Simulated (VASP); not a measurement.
# HfMo14 (a cell with a defect) in VASP: single point with PBE

Aim: the single point of HfMo14 (a cell with a defect) with PBE.

Program: VASP 6.6.1. These are calculated values, not measurements. Logs are shortened: lines on timing, memory, paths and dates and some standing lists are left out, and cuts for length are marked.

## (1) The cell of the first run

The cell holds a defect, 15 atoms: a = 6.357 Å, b = 6.357 Å, c = 6.357 Å, α = 90.00°, β = 90.00°, γ = 90.00°.

## (2) Single point, PBE

INCAR

```
PREC = Accurate ; ENCUT = 400
EDIFF = 1E-6 ; ISMEAR = -1
SIGMA = 0.5 ; LREAL = F
LASPH = T ; NELM = 120
ALGO = Normal ; ISIF = 2
LWAVE = F ; LCHARG = F
GGA = PE ; NBANDS = 116
GGA_COMPAT = F
```

KPOINTS

```
Automatic mesh
0
Gamma
  3 3 3
```

POSCAR

```
HfMo14
1.0
    6.3565617700      0.0000000000      0.0000000000
    0.0000000000      6.3565617700      0.0000000000
    0.0000000000      0.0000000000      6.3565617700
Mo Hf
14 1
Direct
   -0.0018189078     -0.0031730990     -0.0022452389
    0.0046221528      0.0035937667      0.4966082474
    0.2401576599      0.2389870586      0.7651962139
    0.0050870268      0.4959107005      0.0047190606
    0.2400498973      0.7651520076      0.2396611651
   -0.0197366131      0.5012857761      0.5022238618
    0.2454243436      0.7441694380      0.7447469515
    0.4969725953      0.0036349839      0.0043046856
    0.7657922909      0.2388555409      0.2396427590
    0.5022100179     -0.0201923626      0.5017117925
    0.7451943631      0.2439881899      0.7447815614
    0.5026544405      0.5012311868     -0.0202010151
    0.7452388841      0.7442383432      0.2448551680
    0.7465828496      0.7458340171      0.7462971606
    0.4268862788      0.4265118626      0.4262518163
```

Potentials or basis: VASP PAW PBE potentials, release 64 (Mo_sv, Hf_pv).

The run is started by

```console
$ cat potpaw_PBE.64/Mo_sv/POTCAR potpaw_PBE.64/Hf_pv/POTCAR > POTCAR
$ mpirun -np 1 vasp_std > vasp.out
```

OUTCAR:

```text
PREC = Accurate
   ENCUT = 400
   EDIFF = 1E-6
   ISMEAR = -1
   LREAL = F
   LASPH = T
   NELM = 120
   ISIF = 2
   GGA = PE

 ion  position               nearest neighbor table
   1  0.998  0.997  0.998-   5 2.63   9 2.63   3 2.63  13 2.76   7 2.76  11 2.76  14 2.77   8 3.17
                             2 3.17   4 3.17   4 3.18   2 3.19   8 3.19
   2  0.005  0.004  0.497-   5 2.68   9 2.68   3 2.72  11 2.75   7 2.75  14 2.81  13 2.83  10 3.17
                             6 3.17   1 3.17   1 3.19   6 3.20  10 3.20
   3  0.240  0.239  0.765-   1 2.63   8 2.69   4 2.69   2 2.72  12 2.72  15 2.73  10 2.88   6 2.88
                             7 3.15  11 3.15  11 3.21   7 3.21
   4  0.005  0.496  0.005-   9 2.69   3 2.69   5 2.72  13 2.75   7 2.75  14 2.81  11 2.83   6 3.17
                            12 3.17   1 3.17   1 3.18  12 3.20   6 3.20
   5  0.240  0.765  0.240-   1 2.63   8 2.68   2 2.68   4 2.72  10 2.72  15 2.73   6 2.89  12 2.89
                            13 3.15   7 3.15   7 3.21  13 3.21
   6  0.980  0.501  0.502-  14 2.65  11 2.70  13 2.70   9 2.73   7 2.76   3 2.88   5 2.89  15 2.92
                             4 3.17   2 3.17   2 3.20   4 3.20  15 3.58
   7  0.245  0.744  0.745-  12 2.70  10 2.70   2 2.75   4 2.75   6 2.76   1 2.76   8 2.83  15 3.08
                             3 3.15   5 3.15  14 3.17  14 3.19   5 3.21   3 3.21
   8  0.497  0.004  0.004-   5 2.68   3 2.69   9 2.72  11 2.75  13 2.75  14 2.81   7 2.83  10 3.17
                            12 3.17   1 3.17   1 3.19  12 3.20  10 3.20
   9  0.766  0.239  0.240-   1 2.63   2 2.68   4 2.69   8 2.72   6 2.73  15 2.73  10 2.88  12 2.88
                            13 3.15  11 3.15  11 3.21  13 3.22
  10  0.502  0.980  0.502-  14 2.65   7 2.70  13 2.70   5 2.72  11 2.76   9 2.88   3 2.88  15 2.92
                             8 3.17   2 3.17   2 3.20   8 3.20  15 3.58
  11  0.745  0.244  0.745-  12 2.70   6 2.70   2 2.75   8 2.75  10 2.76   1 2.76   4 2.83  15 3.09
                             9 3.15   3 3.15  14 3.17  14 3.19   3 3.21   9 3.21
  12  0.503  0.501  0.980-  14 2.65  11 2.70   7 2.70   3 2.72  13 2.76   9 2.88   5 2.89  15 2.92
                             4 3.17   8 3.17   8 3.20   4 3.20  15 3.58
  13  0.745  0.744  0.245-   6 2.70  10 2.70   8 2.75   4 2.75  12 2.76   1 2.76   2 2.83  15 3.08
                             9 3.15   5 3.15  14 3.17  14 3.19   5 3.21   9 3.22
  14  0.747  0.746  0.746-  12 2.65   6 2.65  10 2.65   1 2.77   8 2.81   2 2.81   4 2.81  11 3.17
                            13 3.17   7 3.17   7 3.19  13 3.19  11 3.19  15 3.52
  15  0.427  0.427  0.426-   5 2.73   9 2.73   3 2.73  12 2.92   6 2.92  10 2.92  13 3.08   7 3.08
                            11 3.09  14 3.52  10 3.58   6 3.58  12 3.58

  LATTYP: Found a simple cubic cell.
 ALAT       =     6.3565617700

  Lattice vectors:

 A1 = (   6.3565617700,   0.0000000000,   0.0000000000)
 A2 = (   0.0000000000,   6.3565617700,   0.0000000000)
 A3 = (   0.0000000000,   0.0000000000,   6.3565617700)

Analysis of symmetry for initial positions (statically):
=====================================================================
 Subroutine PRICEL returns:
 Original cell was already a primitive cell.

 Routine SETGRP: Setting up the symmetry group for a
 simple cubic supercell.

 Subroutine GETGRP returns: Found  1 space group operations
 (whereof  1 operations were pure point group operations)
 out of a pool of 48 trial point group operations.

The static configuration has the point symmetry C_1 .

Analysis of symmetry for dynamics (positions and initial velocities):
=====================================================================
 Subroutine PRICEL returns:
 Original cell was already a primitive cell.

 Routine SETGRP: Setting up the symmetry group for a
 simple cubic supercell.

 Subroutine GETGRP returns: Found  1 space group operations
 (whereof  1 operations were pure point group operations)
 out of a pool of 48 trial point group operations.

The dynamic configuration has the point symmetry C_1 .

 Subroutine INISYM returns: Found  1 space group operations
 (whereof  1 operations are pure point group operations),
 and found     1 'primitive' translations

----------------------------------------------------------------------------------------

                                     Primitive cell

  volume of cell :     256.8425

  direct lattice vectors                    reciprocal lattice vectors
     6.356561770  0.000000000  0.000000000     0.157317751  0.000000000  0.000000000
     0.000000000  6.356561770  0.000000000     0.000000000  0.157317751  0.000000000
     0.000000000  0.000000000  6.356561770     0.000000000  0.000000000  0.157317751

  length of vectors
     6.356561770  6.356561770  6.356561770     0.157317751  0.157317751  0.157317751

  position of ions in fractional coordinates (direct lattice)
     0.998181092  0.996826901  0.997754761
     0.004622153  0.003593767  0.496608247
     0.240157660  0.238987059  0.765196214
     0.005087027  0.495910700  0.004719061
     0.240049897  0.765152008  0.239661165
     0.980263387  0.501285776  0.502223862
     0.245424344  0.744169438  0.744746951
     0.496972595  0.003634984  0.004304686
     0.765792291  0.238855541  0.239642759
     0.502210018  0.979807637  0.501711792
     0.745194363  0.243988190  0.744781561
     0.502654441  0.501231187  0.979798985
     0.745238884  0.744238343  0.244855168
     0.746582850  0.745834017  0.746297161
     0.426886279  0.426511863  0.426251816

  ion indices of the primitive-cell ions
   primitive index   ion index
                 1           1
                 2           2
                 3           3
                 4           4
                 5           5
                 6           6
                 7           7
                 8           8
                 9           9
                10          10
                11          11
                12          12
                13          13
                14          14
                15          15

----------------------------------------------------------------------------------------

 KPOINTS: Automatic mesh

Automatic generation of k-mesh.
 Grid dimensions read from file:
 generate k-points for:    3    3    3

 Generating k-lattice:

  Cartesian coordinates                     Fractional coordinates (reciprocal lattice)
     0.052439250  0.000000000  0.000000000     0.333333333  0.000000000  0.000000000
     0.000000000  0.052439250  0.000000000     0.000000000  0.333333333  0.000000000
     0.000000000  0.000000000  0.052439250     0.000000000  0.000000000  0.333333333

  Length of vectors
     0.052439250  0.052439250  0.052439250

  Shift w.r.t. Gamma in fractional coordinates (k-lattice)
     0.000000000  0.000000000  0.000000000

 Subroutine IBZKPT returns following result:
 ===========================================

 Found     14 irreducible k-points:

 Following reciprocal coordinates:
            Coordinates               Weight
  0.000000  0.000000  0.000000      1.000000
  0.333333  0.000000  0.000000      2.000000
  0.000000  0.333333  0.000000      2.000000
  0.000000  0.000000  0.333333      2.000000
  0.333333  0.333333  0.000000      2.000000
  0.000000  0.333333  0.333333      2.000000
  0.333333  0.000000  0.333333      2.000000
 -0.333333  0.333333  0.000000      2.000000
 -0.333333  0.000000  0.333333      2.000000
  0.000000 -0.333333  0.333333      2.000000
  0.333333  0.333333  0.333333      2.000000
 -0.333333  0.333333  0.333333      2.000000
 -0.333333 -0.333333  0.333333      2.000000
  0.333333 -0.333333  0.333333      2.000000
   k-points           NKPTS =     14   k-points in BZ     NKDIM =     14   number of bands    NBANDS=    116
   number of dos      NEDOS =    301   number of ions     NIONS =     15
   total plane-waves  NPLWV =  74088
   dimension x,y,z NGX =    42 NGY =   42 NGZ =   42
   dimension x,y,z NGXF=    84 NGYF=   84 NGZF=   84
   ions per type =              14   1
   NGX,Y,Z   is equivalent  to a cutoff of  10.98, 10.98, 10.98 a.u.
   NGXF,Y,Z  is equivalent  to a cutoff of  21.97, 21.97, 21.97 a.u.
 SYSTEM =  unknown system
   PREC   = accura    normal or accurate (medium, high low for compatibility)
   ISTART =      0    job   : 0-new  1-cont  2-samecut
   ICHARG =      2    charge: 1-file 2-atom 10-const
   ISPIN  =      1    spin polarized calculation?
   LNONCOLLINEAR =      F non collinear calculations
   LSORBIT =      F    spin-orbit coupling
   LASPH  =      T    aspherical Exc in radial PAW
   ENCUT  =  400.0 eV  29.40 Ry    5.42 a.u.  10.37 10.37 10.37*2*pi/ulx,y,z
   NELM   =    120;   NELMIN=  2; NELMDL= -5     # of ELM steps
   EDIFF  = 0.1E-05   stopping-criterion for ELM
   LREAL  =      F    real-space projection
   EDIFFG = 0.1E-04   stopping-criterion for IOM
   NSW    =      0    number of steps for IOM
   IBRION =     -1    ionic relax: 0-MD 1-quasi-New 2-CG
   NFREE  =      0    steps in history (QN), initial steepest desc. (CG)
   ISIF   =      2    stress and relaxation
   ISYM   =      2    0-nonsym 1-usesym 2-fastsym
   POTIM  = 0.5000    time-step for ionic-motion
   TEBEG  =    0.0;   TEEND  =   0.0 temperature during run
   PSTRESS=    0.0 pullay stress
   NELECT =     206.0000    total number of electrons
   NUPDOWN=      -1.0000    fix difference up-down
   EMIN   =  10.00;   EMAX   =-10.00  energy-range for DOS
   EFERMI =   0.00;   METHOD = LEGACY
   ISMEAR =    -1;   SIGMA  =   0.50  broadening in eV -4-tet -1-fermi 0-gaus
   EFERMI_NEDOS =   21; number of points for ismear=-14 and -15
   IALGO  =     38    algorithm
   IMIX   =      4    mixing-type and parameters
     AMIX     =   0.40;   BMIX     =  1.00
     AMIX_MAG =   1.60;   BMIX_MAG =  1.00
  volume/ion in A,a.u.               =      17.12       115.55
  Fermi-wavevector in a.u.,A,eV,Ry     =   1.521043  2.874355 31.478076  2.313573
  Thomas-Fermi vector in A             =   2.629812
   LORBIT       =      0    0 simple, 1 ext, 2 COOP (PROOUT), +10 PAW based schemes
   GGA     = PE    functional components
   LHFCALC =     F    Hartree Fock is set to
   AEXX    =    0.0000 exact exchange contribution
   IVDW    =     0    specifies the selected vdW correction
   LEPSILON=     F    determine dielectric tensor
   LRPA    =     F    only Hartree local field effects (RPA)
 non-spin polarized calculation
  energy-cutoff  :      400.00
  volume of cell :      256.84
 maximum number of plane-waves:      4697
 NGX is ok and might be reduce to    42
   NGX = 21   NGY = 21   NGZ = 21

 number of electron     206.0000000 magnetization

 Free energy of the ion-electron system (eV)
  ---------------------------------------------------
  ext. energy  EPLUGINS =         0.00000000
  ---------------------------------------------------
  free energy    TOTEN  =      -165.38486227 eV

  energy without entropy =     -154.16487905  energy(sigma->0) =     -159.77487066

 E-fermi :  10.7685     XC(G=0): -12.7829

 val. band max:       10.7419712125   @ k =   0.0000   0.3333   0.0000
 cond. band min:      10.7850150875   @ k =   0.0000   0.0000   0.0000
 fundamental gap:      0.0430438751
 Fermi energy:        10.7684663241

 k-point     1 :       0.0000    0.0000    0.0000
  band No.  band energies     occupation
      1     -50.2276      2.00000
      2     -50.0746      2.00000
      3     -50.0739      2.00000
      4     -50.0415      2.00000
      5     -50.0414      2.00000
      6     -50.0410      2.00000
[... 107 lines left out ...]
    114      12.5152      0.05900
    115      12.6083      0.04922
[... 1532 lines left out ...]
    114      12.3244      0.08524
    115      12.4410      0.06811
 [bands above 115 left out]

------------------------ aborting loop because EDIFF is reached ----------------------------------------

  FORCE on cell =-STRESS in cart. coord.  units (eV):
  Direction    XX          YY          ZZ          XY          YZ          ZX
  --------------------------------------------------------------------------------------
  -------------------------------------------------------------------------------------
  Total       -2.7593103     -2.7478813     -2.7612233     -3.4554991     -3.4573547     -3.4715064
  in kB      -17.2125141    -17.1412200    -17.2244474    -21.5553238    -21.5668988    -21.6551771
  external PRESSURE =     -17.1927272 kB  Pullay stress =       0.0000000 kB

 VOLUME and BASIS-vectors are now :
 -----------------------------------------------------------------------------
  energy-cutoff  :      400.00
  volume of cell :      256.84
      direct lattice vectors                 reciprocal lattice vectors
     6.356561770  0.000000000  0.000000000     0.157317751  0.000000000  0.000000000
     0.000000000  6.356561770  0.000000000     0.000000000  0.157317751  0.000000000
     0.000000000  0.000000000  6.356561770     0.000000000  0.000000000  0.157317751

 POSITION                                       TOTAL-FORCE (eV/Angst)
 -----------------------------------------------------------------------------------
      6.34500      6.33639      6.34229        -0.002895      0.017176     -0.010162
      0.02938      0.02284      3.15672         0.003486      0.005797     -0.043909
      1.52658      1.51914      4.86402        -0.034439     -0.023553     -0.042182
      0.03234      3.15229      0.03000        -0.006725     -0.052613     -0.013501
      1.52589      4.86374      1.52342        -0.027635     -0.059395     -0.030228
      6.23110      3.18645      3.19242         0.002944     -0.055511     -0.061472
      1.56005      4.73036      4.73403        -0.039399     -0.021376     -0.018102
      3.15904      0.02311      0.02736        -0.045708      0.006258     -0.004635
      4.86781      1.51830      1.52330        -0.046863     -0.014642     -0.028079
      3.19233      6.22821      3.18916        -0.051852     -0.011674     -0.046309
      4.73687      1.55093      4.73425        -0.015899     -0.013366     -0.019774
      3.19515      3.18611      6.22815        -0.063418     -0.053101      0.002623
      4.73716      4.73080      1.55644        -0.021343     -0.027723     -0.030487
      4.74570      4.74094      4.74388        -0.057982     -0.078056     -0.068204
      2.71353      2.71115      2.70950         0.407730      0.381779      0.414421
 -----------------------------------------------------------------------------------
    total drift:                               -0.001416     -0.000623     -0.001051

  FREE ENERGIE OF THE ION-ELECTRON SYSTEM (eV)
  ---------------------------------------------------
  free  energy   TOTEN  =      -165.3848622738 eV

  energy  without entropy=     -154.1648790473  energy(sigma->0) =     -159.77487066
```

It took 12 min on 1 thread of AMD EPYC 9R45 (Zen 5), shared host; peak memory 0.35 GiB.

Results:

| Item | Value |
| --- | --- |
| Free energy | -165.3849 eV |
| Pressure | -1.7 GPa |
| Largest force | 0.696 eV/Å |
| Band gap on the k mesh | zero (bands 103 and 104 overlap by 0.75 eV) |

Forces in eV/Å, atoms in the order of the input:
```
Mo  -0.003  0.017 -0.010
Mo   0.003  0.006 -0.044
Mo  -0.034 -0.024 -0.042
Mo  -0.007 -0.053 -0.014
Mo  -0.028 -0.059 -0.030
Mo   0.003 -0.056 -0.061
Mo  -0.039 -0.021 -0.018
Mo  -0.046  0.006 -0.005
Mo  -0.047 -0.015 -0.028
Mo  -0.052 -0.012 -0.046
Mo  -0.016 -0.013 -0.020
Mo  -0.063 -0.053  0.003
Mo  -0.021 -0.028 -0.030
Mo  -0.058 -0.078 -0.068
Hf   0.408  0.382  0.414
```

Stress tensor (GPa, compression positive):
```
-1.72 -2.16 -2.17
-2.16 -1.71 -2.16
-2.17 -2.16 -1.72
```

Caveat: so wide a smearing shifts energies and pressures; spin-orbit coupling is left out, which moves the levels of the heavy elements.

The «fundamental gap» in VASP's log is the distance between the sampled levels on either side of the Fermi energy, which even a metal has on a finite mesh.

Follow-up:

The output of the VASP run above holds a warning:

```
Your highest band is occupied at some k-points! Unless you are
performing a calculation for an insulator or semiconductor, without
unoccupied bands, you have included TOO FEW BANDS!! Please increase
the parameter NBANDS in file INCAR to ensure that the highest band
is unoccupied at all k-points. It is always recommended to include
a few unoccupied bands to accelerate the convergence of
molecular-dynamics runs (even for insulators or semiconductors),
since the presence of unoccupied bands improves wavefunction
prediction and helps to suppress 'band-crossings'.
```

With 116 bands the highest one wasn't always empty. A run without an empty band can't tell whether further states should be occupied, and if they should, its results are off.

So the calculation was run again with this line in the INCAR, all else as before:

```
NBANDS = 163
```

The warning no longer appears.

|  | first run | second run |
| --- | --- | --- |
| energy per atom, σ → 0 (eV) | -10.6517 | -10.6317 |
| pressure (GPa) | -1.72 | -1.14 |
| largest force on an atom (eV/Å) | 0.696 | 0.714 |

With the change the energy per atom rises by 0.0200 eV and the pressure rises by 0.58 GPa. As far as this setting goes, the second run's values are the better ones. The other settings and the input cell are as before, and weren't tested.

Both runs used VASP 6.6.1, the later one in a build with local bug fixes that don't change this comparison. The second took 14 min on one core of an Intel Xeon Platinum 8375C, on a shared host.
